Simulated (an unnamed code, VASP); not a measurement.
**ZrSeS: VASP beside the unnamed code**

Wanted: the spread between two codes on one cell, functional and k mesh. The cell is taken from a series of runs on this material, whose earlier steps may have relaxed, scaled, displaced or heated it; both programs get it as it stands.

Calculated with the unnamed code; plane waves, with VASP 6.6.1 beside it; PBEsol.

## 1. The structure

The cell holds 3 atoms: 1 Zr, 1 S and 1 Se. Its edges and angles: a = 3.722 Å, b = 3.722 Å, c = 30.000 Å, α = 90.0°, β = 90.0°, γ = 120.0°. Vacuum lies along c.

Coordinates:

```cif
data_structure
_symmetry_space_group_name_H-M 'P 1'
_symmetry_Int_Tables_number 1
_cell_length_a 3.7222
_cell_length_b 3.7222
_cell_length_c 30.0000
_cell_angle_alpha 90.000
_cell_angle_beta 90.000
_cell_angle_gamma 120.000
_cell_volume 359.96
loop_
_atom_site_label
_atom_site_type_symbol
_atom_site_fract_x
_atom_site_fract_y
_atom_site_fract_z
_atom_site_occupancy
Zr1 Zr 0.00000 0.00000 0.33496 1
S2 S 0.33333 0.66667 0.38066 1
Se3 Se 0.66667 0.33333 0.28104 1
```

## 2. VASP: zone-centre phonons, PBEsol, pair 1

Second derivatives magnify differences that forces hide, and they need a tight electronic threshold.

Lines of VASP's logs that name or quote its potential files are left out.

Contents of INCAR:

```
SYSTEM = ZrSeS
PREC = Accurate
ENCUT = 500
EDIFF = 1E-08
NELM = 120
ISMEAR = 0
SIGMA = 0.01
LREAL = .FALSE.
ALGO = Normal
GGA = PS
NBANDS = 18
LASPH = .TRUE.
LORBIT = 11
LWAVE = .FALSE.
LCHARG = .FALSE.
ISIF = 2
LDIPOL = .TRUE.
IDIPOL = 3
DIPOL = 0.5 0.5 0.332
LVHAR = .TRUE.
IBRION = 8
GGA_COMPAT = .FALSE.
EFERMI = MIDGAP
NELMDL = -8
KPAR = 2
```

Contents of POSCAR:

```
ZrSeS
1.0
    3.7221874925      0.0000000000      0.0000000000
   -1.8610937463      3.2235089262      0.0000000000
    0.0000000000      0.0000000000     30.0000000000
Zr S Se
1 1 1
Direct
    0.0000000000      0.0000000000      0.3349630684
    0.3333333333      0.6666666667      0.3806587527
    0.6666666667      0.3333333333      0.2810448457
```

Contents of KPOINTS:

```
Automatic mesh
0
Gamma
12 12 1
0 0 0
```

PAW data sets: Zr_sv, S and Se (PBE family, release 64).

On the command line:

```
> mpirun -np 2 vasp_std
```

Numbers of over 12 decimals in the logs are rounded to 6 here.

The program printed:

```text
[banner, memory and clock lines left out]
running    2 mpi-ranks, on    1 nodes
 distrk:  each k-point on    1 cores,    2 groups
 distr:  one band on    1 cores,    1 groups

 POSCAR found type information on POSCAR ZrS Se
 POSCAR found :  3 types and       3 ions
|                                                                             |
|               ----> ADVICE to this user running VASP <----                  |
|                                                                             |
|     You enforced a specific xc type in the INCAR file but a different       |
|     [... a line on the potential file left out ...]
|     I HOPE YOU KNOW WHAT YOU ARE DOING!                                     |
|                                                                             |

 LDA part: xc-table for (Slater+PW92), standard interpolation
 POSCAR, INCAR and KPOINTS ok, starting setup
 FFT: planning ... GRIDC
 FFT: planning ... GRID_SOFT
 FFT: planning ... GRID
 WAVECAR not read
 entering main loop
       N       E                     dE             d eps       ncg     rms          rms(c)
DAV:   1     0.168062900590E+03    0.16806E+03   -0.96701E+03   860   0.926E+02
DAV:   2    -0.162815100666E+01   -0.16969E+03   -0.16552E+03   952   0.213E+02
DAV:   3    -0.225557728911E+02   -0.20928E+02   -0.20881E+02  1180   0.691E+01
DAV:   4    -0.234570550988E+02   -0.90128E+00   -0.89994E+00  1030   0.118E+01
DAV:   5    -0.234812214962E+02   -0.24166E-01   -0.24152E-01  1070   0.204E+00
DAV:   6    -0.234817283646E+02   -0.50687E-03   -0.50672E-03  1022   0.293E-01
DAV:   7    -0.234817401444E+02   -0.11780E-04   -0.11779E-04  1104   0.405E-02
DAV:   8    -0.234817404929E+02   -0.34844E-06   -0.34827E-06  1048   0.680E-03    0.153E+01
DAV:   9    -0.217246090089E+02    0.17571E+01   -0.59528E+00   746   0.135E+01    0.671E+00
DAV:  10    -0.216401578298E+02    0.84451E-01   -0.62401E-01  1032   0.425E+00    0.246E+00
DAV:  11    -0.216372911224E+02    0.28667E-02   -0.71543E-02   928   0.163E+00    0.646E-01
DAV:  12    -0.216355202006E+02    0.17709E-02   -0.81596E-03   902   0.648E-01    0.284E-01
DAV:  13    -0.216349164224E+02    0.60378E-03   -0.13483E-03   968   0.236E-01    0.106E-01
DAV:  14    -0.216347057871E+02    0.21064E-03   -0.18328E-04   992   0.716E-02    0.425E-02
[...]
DAV:  24    -0.216352592109E+02   -0.51004E-05   -0.13650E-07   882   0.913E-04    0.372E-04
DAV:  25    -0.216352616911E+02   -0.24802E-05   -0.46916E-08   844   0.521E-04    0.159E-04
DAV:  26    -0.216352631431E+02   -0.14520E-05   -0.22573E-08   784   0.368E-04    0.247E-04
DAV:  27    -0.216352636405E+02   -0.49738E-06   -0.32100E-09   774   0.198E-04    0.653E-05
DAV:  28    -0.216352637137E+02   -0.73175E-07    0.76869E-10   636   0.646E-05    0.425E-05
DAV:  29    -0.216352637568E+02   -0.43099E-07    0.83381E-10   594   0.435E-05    0.125E-05
DAV:  30    -0.216352637726E+02   -0.15787E-07    0.92975E-10   578   0.264E-05    0.151E-05
DAV:  31    -0.216352637753E+02   -0.27355E-08    0.99199E-10   530   0.139E-05
   1 F= -.21635264E+02 E0= -.21635264E+02  d E =0.000000E+00
 Linear response reoptimize wavefunctions to high precision
DAV:   1    -0.216352637778E+02   -0.25079E-08    0.99143E-10   608   0.102E-05
DAV:   2    -0.216352637778E+02    0.12733E-10    0.10139E-09   480   0.297E-06
DAV:   3    -0.216352637778E+02   -0.16371E-10    0.10142E-09   466   0.138E-06
 Linear response DOF=           6
 Linear response progress:
  Degree of freedom:   1/  6
       N       E                     dE             d eps       ncg     rms          rms(c)
RMM:   1    -0.716892648823E+00   -0.71689E+00    0.30177E+00  2948   0.147E+01
RMM:   2    -0.663938555456E+00    0.52954E-01   -0.21927E-01  4256   0.287E+00    0.230E-01
RMM:   3    -0.666148111333E+00   -0.22096E-02   -0.39755E-02  5061   0.908E-01    0.954E-02
RMM:   4    -0.668624421053E+00   -0.24763E-02   -0.94006E-03  6498   0.330E-01    0.553E-02
RMM:   5    -0.668979945911E+00   -0.35552E-03   -0.59172E-04  6633   0.108E-01    0.226E-02
[...]
RMM:  29    -0.801152008378E+00    0.41184E-07   -0.12370E-06  1770   0.261E-04    0.991E-06
RMM:  30    -0.801151946217E+00    0.62162E-07   -0.12052E-06  1707   0.234E-04    0.130E-05
RMM:  31    -0.801151904155E+00    0.42061E-07   -0.10544E-06  1738   0.211E-04    0.168E-05
RMM:  32    -0.801151928943E+00   -0.24788E-07   -0.92009E-07  1532   0.189E-04    0.243E-05
RMM:  33    -0.801151908090E+00    0.20853E-07   -0.84247E-07  1498   0.170E-04    0.283E-05
RMM:  34    -0.801151911891E+00   -0.38009E-08   -0.79373E-07  1352   0.154E-04    0.334E-05
RMM:  35    -0.801151903167E+00    0.87241E-08   -0.70825E-07  1400   0.139E-04    0.372E-05
RMM:  36    -0.801151917065E+00   -0.13898E-07   -0.62842E-07  1284   0.126E-04    0.419E-05
RMM:  37    -0.801151896939E+00    0.20125E-07   -0.58729E-07  1394   0.114E-04    0.445E-05
RMM:  38    -0.801151906507E+00   -0.95677E-08   -0.51998E-07  1177   0.104E-04    0.482E-05
RMM:  39    -0.801151903791E+00    0.27157E-08   -0.48768E-07  1148   0.942E-05    0.510E-05
RMM:  40    -0.801151904610E+00   -0.81898E-09   -0.43920E-07  1141   0.858E-05    0.538E-05
RMM:  41    -0.801151904620E+00   -0.94325E-11   -0.39871E-07  1097   0.780E-05    0.562E-05
 first order change of Fermi-energy   0.14944E+01
[...]
RMM:  16    -0.104456968432E+00   -0.23843E-08   -0.70929E-08  7128   0.187E-05    0.539E-07
 first order change of Fermi-energy  -0.27575E-01
 force on displaced ion       2 direction 1 :  -4.866   0.001   0.001
 Linear response progress:
  Degree of freedom:   4/  6
       N       E                     dE             d eps       ncg     rms          rms(c)
RMM:   1    -0.163405786753E+00   -0.16341E+00   -0.17454E-01  1773   0.189E+00
RMM:   2    -0.134804732040E+00    0.28601E-01   -0.19595E-02  1332   0.628E-01    0.264E-01
RMM:   3    -0.132604984992E+00    0.21997E-02   -0.64416E-03  1291   0.302E-01    0.169E-01
[... 4 lines left out ...]
RMM:   8    -0.132994000848E+00   -0.43060E-04   -0.68390E-06  1592   0.802E-03    0.163E-03
RMM:   9    -0.133020749847E+00   -0.26749E-04   -0.18225E-05  1650   0.438E-03    0.110E-03
RMM:  10    -0.133045866523E+00   -0.25117E-04   -0.40608E-06  1551   0.282E-03    0.574E-04
RMM:  11    -0.133064237622E+00   -0.18371E-04   -0.46003E-06  1591   0.213E-03    0.320E-04
RMM:  12    -0.133070135969E+00   -0.58983E-05   -0.35894E-06  1632   0.136E-03    0.204E-04
RMM:  13    -0.133073385400E+00   -0.32494E-05   -0.12456E-06  1598   0.963E-04    0.118E-04
RMM:  14    -0.133073363105E+00    0.22294E-07    0.31427E-06  1621   0.683E-04    0.102E-04
RMM:  15    -0.133071784467E+00    0.15786E-05   -0.34257E-07  1567   0.490E-04    0.481E-05
RMM:  16    -0.133071022600E+00    0.76187E-06   -0.70321E-07  1672   0.271E-04    0.430E-05
RMM:  17    -0.133070471707E+00    0.55089E-06    0.10289E-06  1727   0.131E-04    0.238E-05
RMM:  18    -0.133070245051E+00    0.22666E-06    0.33664E-07  1769   0.621E-05    0.136E-05
RMM:  19    -0.133069564839E+00    0.68021E-06    0.41878E-08  1481   0.777E-05    0.870E-06
RMM:  20    -0.133069494508E+00    0.70332E-07   -0.19923E-08  1693   0.285E-05    0.482E-06
RMM:  21    -0.133069473796E+00    0.20712E-07   -0.95156E-09  1644   0.165E-05    0.274E-06
RMM:  22    -0.133069466510E+00    0.72864E-08   -0.13299E-08  1483   0.174E-05    0.230E-06
 first order change of Fermi-energy  -0.12978E+01
 force on displaced ion       2 direction 3 :  -0.000  -0.000  -2.366
 Linear response progress:
  Degree of freedom:   5/  6
       N       E                     dE             d eps       ncg     rms          rms(c)
RMM:   1    -0.851242131227E-01   -0.85124E-01   -0.21545E-02  6804   0.124E+00
RMM:   2    -0.788107726513E-01    0.63134E-02   -0.79669E-03  5262   0.377E-01    0.910E-02
RMM:   3    -0.791644774140E-01   -0.35370E-03   -0.11438E-03  5795   0.130E-01    0.530E-02
RMM:   4    -0.795944012084E-01   -0.42992E-03   -0.33331E-04  5612   0.808E-02    0.978E-03
RMM:   5    -0.795727142687E-01    0.21687E-04   -0.10555E-04  6278   0.330E-02    0.600E-03
RMM:   6    -0.795780296947E-01   -0.53154E-05   -0.22122E-05  6665   0.146E-02    0.331E-03
RMM:   7    -0.795889146143E-01   -0.10885E-04   -0.14544E-06  6854   0.654E-03    0.211E-03
RMM:   8    -0.795931592043E-01   -0.42446E-05   -0.76187E-06  6690   0.353E-03    0.460E-04
RMM:   9    -0.795949330380E-01   -0.17738E-05    0.33087E-06  6958   0.177E-03    0.305E-04
RMM:  10    -0.795951837055E-01   -0.25067E-06   -0.18695E-06  7070   0.895E-04    0.846E-05
RMM:  11    -0.795953036048E-01   -0.11990E-06    0.96219E-07  7146   0.453E-04    0.867E-05
RMM:  12    -0.795953712761E-01   -0.67671E-07   -0.72807E-07  6847   0.254E-04    0.549E-05
RMM:  13    -0.795952641652E-01    0.10711E-06    0.24140E-07  6922   0.147E-04    0.174E-05
RMM:  14    -0.795952904396E-01   -0.26274E-07   -0.24438E-07  7207   0.823E-05    0.108E-05
RMM:  15    -0.795952888761E-01    0.15635E-08    0.51676E-08  7212   0.422E-05    0.129E-05
 first order change of Fermi-energy  -0.17826E+00
 force on displaced ion       3 direction 1 :  -3.447  -0.001  -0.001
 Linear response progress:
  Degree of freedom:   6/  6
       N       E                     dE             d eps       ncg     rms          rms(c)
RMM:   1    -0.136577567603E+00   -0.13658E+00   -0.86690E-02  1783   0.154E+00
RMM:   2    -0.111952624133E+00    0.24625E-01   -0.10878E-02  1330   0.543E-01    0.201E-01
RMM:   3    -0.110218592399E+00    0.17340E-02   -0.54423E-03  1308   0.263E-01    0.114E-01
RMM:   4    -0.110186169785E+00    0.32423E-04   -0.55162E-04  1425   0.104E-01    0.697E-02
RMM:   5    -0.110392445684E+00   -0.20628E-03   -0.21824E-04  1525   0.561E-02    0.201E-02
RMM:   6    -0.110480768051E+00   -0.88322E-04   -0.58113E-05  1595   0.270E-02    0.899E-03
RMM:   7    -0.110539522907E+00   -0.58755E-04   -0.10901E-05  1600   0.142E-02    0.482E-03
RMM:   8    -0.110603909735E+00   -0.64387E-04   -0.51159E-06  1498   0.924E-03    0.221E-03
RMM:   9    -0.110621833709E+00   -0.17924E-04   -0.50033E-06  1623   0.439E-03    0.113E-03
RMM:  10    -0.110658322008E+00   -0.36488E-04   -0.45929E-06  1493   0.362E-03    0.654E-04
RMM:  11    -0.110676559876E+00   -0.18238E-04   -0.56053E-06  1575   0.253E-03    0.426E-04
RMM:  12    -0.110682219017E+00   -0.56591E-05   -0.19648E-06  1632   0.141E-03    0.239E-04
RMM:  13    -0.110684654255E+00   -0.24352E-05    0.68561E-08  1599   0.942E-04    0.139E-04
RMM:  14    -0.110684810873E+00   -0.15662E-06    0.10589E-06  1556   0.837E-04    0.116E-04
[...]
RMM:  21    -0.110681230826E+00    0.13778E-07   -0.10476E-07  1677   0.212E-05    0.508E-06
RMM:  22    -0.110681246801E+00   -0.15974E-07   -0.47326E-08  1683   0.105E-05    0.299E-06
RMM:  23    -0.110681274375E+00   -0.27574E-07   -0.30995E-09  1470   0.844E-06    0.707E-07
RMM:  24    -0.110681296186E+00   -0.21811E-07   -0.65285E-09  1628   0.470E-06    0.823E-07
RMM:  25    -0.110681361413E+00   -0.65227E-07   -0.13941E-08  1407   0.469E-06    0.295E-07
RMM:  26    -0.110681388364E+00   -0.26952E-07   -0.10005E-09  1406   0.266E-06    0.500E-07
RMM:  27    -0.110681400724E+00   -0.12360E-07    0.19865E-09  1290   0.228E-06    0.193E-07
RMM:  28    -0.110681402870E+00   -0.21458E-08    0.90029E-10  1072   0.184E-06    0.161E-07
 first order change of Fermi-energy  -0.64796E+00
 force on displaced ion       3 direction 3 :   0.000  -0.000  -2.665
 Linear response finished
```

From OUTCAR (step 2):

```text
ion  position               nearest neighbor table
   1  0.000  0.000  0.335-   2 2.55   2 2.55   2 2.55   3 2.69   3 2.69   3 2.69
   2  0.333  0.667  0.381-   1 2.55   1 2.55   1 2.55
   3  0.667  0.333  0.281-   1 2.69   1 2.69   1 2.69

  LATTYP: Found a hexagonal cell.
 ALAT       =     3.7221874925
 C/A-ratio  =     8.0597766933

 Subroutine GETGRP returns: Found  6 space group operations
 (whereof  6 operations were pure point group operations)

The static configuration has the point symmetry C_3v.

 Found     19 irreducible k-points:

   k-points           NKPTS =     19   k-points in BZ     NKDIM =     19   number of bands    NBANDS=     18

   dimension x,y,z NGX =    28 NGY =   28 NGZ =  224
   dimension x,y,z NGXF=    56 NGYF=   56 NGZF=  448

   ENCUT  =  500.0 eV  36.75 Ry    6.06 a.u.   6.79  6.79 54.70*2*pi/ulx,y,z

   NELECT =      24.0000    total number of electrons

 k-points in reciprocal lattice and weights: Automatic mesh
   0.00000000  0.00000000  0.00000000       0.007
   0.08333333  0.00000000  0.00000000       0.042
   0.16666667  0.00000000  0.00000000       0.042
   0.25000000  0.00000000  0.00000000       0.042
   0.33333333  0.00000000  0.00000000       0.042
   0.41666667  0.00000000  0.00000000       0.042
   0.50000000  0.00000000  0.00000000       0.021
   0.08333333  0.08333333  0.00000000       0.042
   0.16666667  0.08333333  0.00000000       0.083
[...]
0.33333333  0.25000000  0.00000000       0.083
   0.33333333  0.33333333  0.00000000       0.014

 dipolmoment           0.000000      0.000000     -0.005285 electrons x Angstroem

 average (electrostatic) potential at core
       1 -87.6805       2 -94.6680       3 -60.9027

  Total       -0.5896785     -0.5896785      0.0467982      0.0000000      0.0000000     -0.0000000
  in kB       -2.6246870     -2.6246870      0.2083009      0.0000000      0.0000000     -0.0000000
  external PRESSURE =      -1.6803577 kB  Pullay stress =       0.0000000 kB

  energy-cutoff  :      500.00
  volume of cell :      359.96
      direct lattice vectors                 reciprocal lattice vectors
     3.722187492  0.000000000  0.000000000     0.268659223  0.155110475  0.000000000
    -1.861093746  3.223508926  0.000000000     0.000000000  0.310220950  0.000000000
     0.000000000  0.000000000 30.000000000     0.000000000  0.000000000  0.033333333

 POSITION                                       TOTAL-FORCE (eV/Angst)
 -----------------------------------------------------------------------------------
      0.00000      0.00000     10.04889         0.000000      0.000000      0.006203
     -0.00000      2.14901     11.41976         0.000000      0.000000      0.018432
      1.86109      1.07450      8.43135        -0.000000     -0.000000     -0.024635
 -----------------------------------------------------------------------------------
    total drift:                               -0.000000     -0.000000     -0.000154

 Eigenvectors and eigenvalues of the dynamical matrix
 ----------------------------------------------------

   1 f  =   10.870998 THz    68.304493 2PiTHz  362.617452 cm-1    44.958814 meV
             X         Y         Z           dx          dy          dz
      0.000000  0.000000 10.048892    -0.000000   -0.000000   -0.958398
     -0.000000  2.149006 11.419763    -0.000000   -0.000000    0.270016
      1.861094  1.074503  8.431345     0.000000    0.000000    0.092542

   2 f  =    7.130888 THz    44.804688 2PiTHz  237.860806 cm-1    29.490968 meV
             X         Y         Z           dx          dy          dz
      0.000000  0.000000 10.048892     0.000000   -0.000000   -0.129662
     -0.000000  2.149006 11.419763     0.000000   -0.000000   -0.700679
      1.861094  1.074503  8.431345    -0.000000    0.000000    0.701596

   3 f  =    6.650656 THz    41.787304 2PiTHz  221.842004 cm-1    27.504891 meV
             X         Y         Z           dx          dy          dz
      0.000000  0.000000 10.048892    -0.101816    0.233047   -0.000000
     -0.000000  2.149006 11.419763     0.366460   -0.838792    0.000000
      1.861094  1.074503  8.431345    -0.124982    0.286071   -0.000000

   4 f  =    6.650656 THz    41.787304 2PiTHz  221.842004 cm-1    27.504891 meV
             X         Y         Z           dx          dy          dz
      0.000000  0.000000 10.048892     0.233047    0.101816    0.000000
     -0.000000  2.149006 11.419763    -0.838792   -0.366460   -0.000000
      1.861094  1.074503  8.431345     0.286071    0.124982    0.000000

   5 f  =    3.541554 THz    22.252240 2PiTHz  118.133527 cm-1    14.646684 meV
             X         Y         Z           dx          dy          dz
      0.000000  0.000000 10.048892     0.280417   -0.641881   -0.000000
     -0.000000  2.149006 11.419763    -0.019310    0.044202   -0.000000
      1.861094  1.074503  8.431345    -0.285060    0.652510   -0.000000

   6 f  =    3.541554 THz    22.252240 2PiTHz  118.133527 cm-1    14.646684 meV
             X         Y         Z           dx          dy          dz
      0.000000  0.000000 10.048892    -0.641881   -0.280417    0.000000
     -0.000000  2.149006 11.419763     0.044202    0.019310   -0.000000
      1.861094  1.074503  8.431345     0.652510    0.285060    0.000000

   7 f/i=    0.024170 THz     0.151862 2PiTHz    0.806210 cm-1     0.099957 meV
             X         Y         Z           dx          dy          dz
      0.000000  0.000000 10.048892    -0.526692   -0.408991    0.000000
     -0.000000  2.149006 11.419763    -0.315742   -0.245183    0.000000
      1.861094  1.074503  8.431345    -0.496723   -0.385720   -0.000000

   8 f/i=    0.024170 THz     0.151862 2PiTHz    0.806210 cm-1     0.099957 meV
             X         Y         Z           dx          dy          dz
      0.000000  0.000000 10.048892    -0.408991    0.526692   -0.000000
     -0.000000  2.149006 11.419763    -0.245183    0.315742   -0.000000
      1.861094  1.074503  8.431345    -0.385720    0.496723   -0.000000

   9 f/i=    5.970430 THz    37.513315 2PiTHz  199.152092 cm-1    24.691701 meV
             X         Y         Z           dx          dy          dz
      0.000000  0.000000 10.048892     0.000000   -0.000000   -0.254284
     -0.000000  2.149006 11.419763     0.000000   -0.000000   -0.660409
      1.861094  1.074503  8.431345     0.000000   -0.000000   -0.706540

 ELASTIC MODULI CONTR FROM IONIC RELAXATION (kBar)
 Direction    XX          YY          ZZ          XY          YZ          ZX
 --------------------------------------------------------------------------------
 XX         -90.6782    -57.1366   -124.6254      0.0000     47.0429     -0.0000
 YY         -57.1366    -90.6782   -124.6254      0.0000    -47.0429      0.0000
 ZZ        -124.6254   -124.6254   -210.8720      0.0000     -0.0000     -0.0000
 XY           0.0000      0.0000      0.0000    -16.7708      0.0000     42.8240
 YZ          47.0429    -47.0429     -0.0000      0.0000   -140.3874      0.0000
 ZX          -0.0000      0.0000     -0.0000     42.8240      0.0000   -115.2175
 --------------------------------------------------------------------------------

 vacuum level on the upper side and lower side of the slab         2.029         2.108
```

The gap is read on the k-mesh alone, so it is an upper bound where the band edges lie off the mesh. Energies printed during the response cycles are not total energies of the cell. The PAW data sets were made with PBE, which is usual practice but a small mismatch for other functionals.

## Correction: the dipole correction in a response run

The input of VASP's phonon run in step 2 combines linear response (IBRION = 8) with the dipole correction (LDIPOL). VASP doesn't warn of that, but in this version the combination can spoil the modes that move atoms along the normal. The modes show it: a free slab can be moved in any direction at no cost, so three of them must be zero, yet only two lie within 10 cm⁻¹ of zero.

The rerun leaves the dipole correction out. Changes to INCAR:

```diff
-LDIPOL = .TRUE.
-IDIPOL = 3
-DIPOL = 0.5 0.5 0.332
-LVHAR = .TRUE.
-KPAR = 2
+KPAR = 8
```

KPAR shares the k points among the ranks. Before and after:

| run | LDIPOL |
| --- | --- |
| first run | on |
| rerun | off |
| finite displacements | on |

The modes in cm⁻¹, with imaginary ones negative and each column sorted, so that a row need not be the same vibration throughout:

| no. | first run | rerun | finite displacements |
| --- | --- | --- | --- |
| 1 | -199.2 | -0.1 | -0.1 |
| 2 | -0.8 | -0.1 | -0.1 |
| 3 | -0.8 | 0.0 | 0.0 |
| 4 | 118.1 | 117.4 | 117.5 |
| 5 | 118.1 | 117.4 | 117.5 |
| 6 | 221.8 | 221.8 | 221.9 |
| 7 | 221.8 | 221.8 | 221.9 |
| 8 | 237.9 | 224.3 | 224.4 |
| 9 | 362.6 | 312.3 | 312.9 |

Finite displacements (IBRION = 6) are an independent check, and do work with the dipole correction. Row by row, the rerun and that check differ by at most 0.7 cm⁻¹. The first run was on 2 MPI ranks of Intel Xeon 6975P-C (Granite Rapids), shared host. The new runs used another build of VASP 6.6.1, on 8 MPI ranks of AMD EPYC (Zen 4) in a virtual machine, shared host.

Row by row, the first run and the rerun differ most at no. 1 (-199.2 against -0.1 cm⁻¹), no. 8 (237.9 against 224.3 cm⁻¹) and no. 9 (362.6 against 312.3 cm⁻¹). These values supersede the first ones. Other numbers and conclusions above still rest on the first settings, and may be off too.

(Continued in part 2 of 2.)

[Lines on the potential files, build, host, timing and source positions are cut from VASP's logs without a mark.]

[Logs are printed without paths, hosts, clocks, repeated set-up lines and the standing remarks that a program may print on its own settings, such as how far it seeks lower states.]

[Hosts, paths, dates, database ids (printed as entryN), source tags and the programs' standing remarks are cut or masked in the printed files.]

[VASP runs that did not converge can be left out without a line of their own.]
